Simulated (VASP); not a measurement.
Runs of VASP 6.6.1 on Hf3Ti. The structure is that of space group Pm-3m (No. 221), or close to it. The cells are those of the table. 

```csv
task,cell,k mesh,cutoff (eV),gap on the mesh (eV),pressure (GPa),relaxed volume (Å³/atom)
relaxation of cell and atoms,"relaxed from a = 4.152 Å, 4 atoms",4 × 4 × 4,600,none,-0.1,(b)
relaxation of cell and atoms,"relaxed from a = 4.402 Å, 4 atoms",10 × 10 × 10,600,-,0.0,21.20
single point,"a = 4.402 Å, 4 atoms",4 × 4 × 4,520,none,-0.3,-
single point,"a = 4.399 Å, 4 atoms",10 × 10 × 10,520,none,-0.4,-
single point,"a = 4.152 Å, 4 atoms",4 × 4 × 4,520,none,(a),-
```

Alike in all rows: level PBE; potentials or basis VASP PAW PBE potentials, release 64 (Hf_pv, Ti_sv); no spin polarisation; smearing gaussian 0.1 eV.

Fill in the values left out.

(a) 23.8; (b) 21.27.

Caveats: some runs use coarse meshes; spin-orbit coupling is left out, which moves the levels of the heavy elements; the volume moved by over 15 % at a fixed basis, so the end points are rough (at least some runs); the bands computed are all filled at some k points, so no gap is given (at least some runs).

A k mesh can miss the band edges, and the runs leave out spin-orbit coupling on Hf.

A gap of «none» marks levels without a gap at the run's occupations.

Wall time of the runs with 4 atoms in the input: PBE single point (3 runs), 38 s to 7.3 min each; PBE cell relaxation (2 runs), 2.5 to 15 min each. They ran on one MPI rank of AMD EPYC 9R14 (Zen 4). Launch command: `mpirun -np 1 vasp_std > vasp.out`. This isn't a like-for-like benchmark. The hosts were shared, so the times are rough.

Checking the settings:

The output of one of the VASP runs behind these results (Hf3Ti, PBE, 4×4×4 mesh) holds a warning:

```
Your highest band is occupied at some k-points! Unless you are
performing a calculation for an insulator or semiconductor, without
unoccupied bands, you have included TOO FEW BANDS!! Please increase
the parameter NBANDS in file INCAR to ensure that the highest band
is unoccupied at all k-points. It is always recommended to include
a few unoccupied bands to accelerate the convergence of
molecular-dynamics runs (even for insulators or semiconductors),
since the presence of unoccupied bands improves wavefunction
prediction and helps to suppress 'band-crossings'.
```

With 25 bands the highest one wasn't always empty. A run without an empty band can't tell whether further states should be occupied, and if they should, its results are off.

The run was repeated with this line in the INCAR, and nothing else changed:

```
NBANDS = 35
```

The warning no longer appears.

|  | first run | second run |
| --- | --- | --- |
| relaxed volume per atom (Å³) | 21.27 | 21.27 |

Here the values hardly move, which could only be known by checking.

Both runs used VASP 6.6.1, the later one in a build with local bug fixes. The second took 110 s on one core of an Intel Xeon 6975P-C, on a shared host.
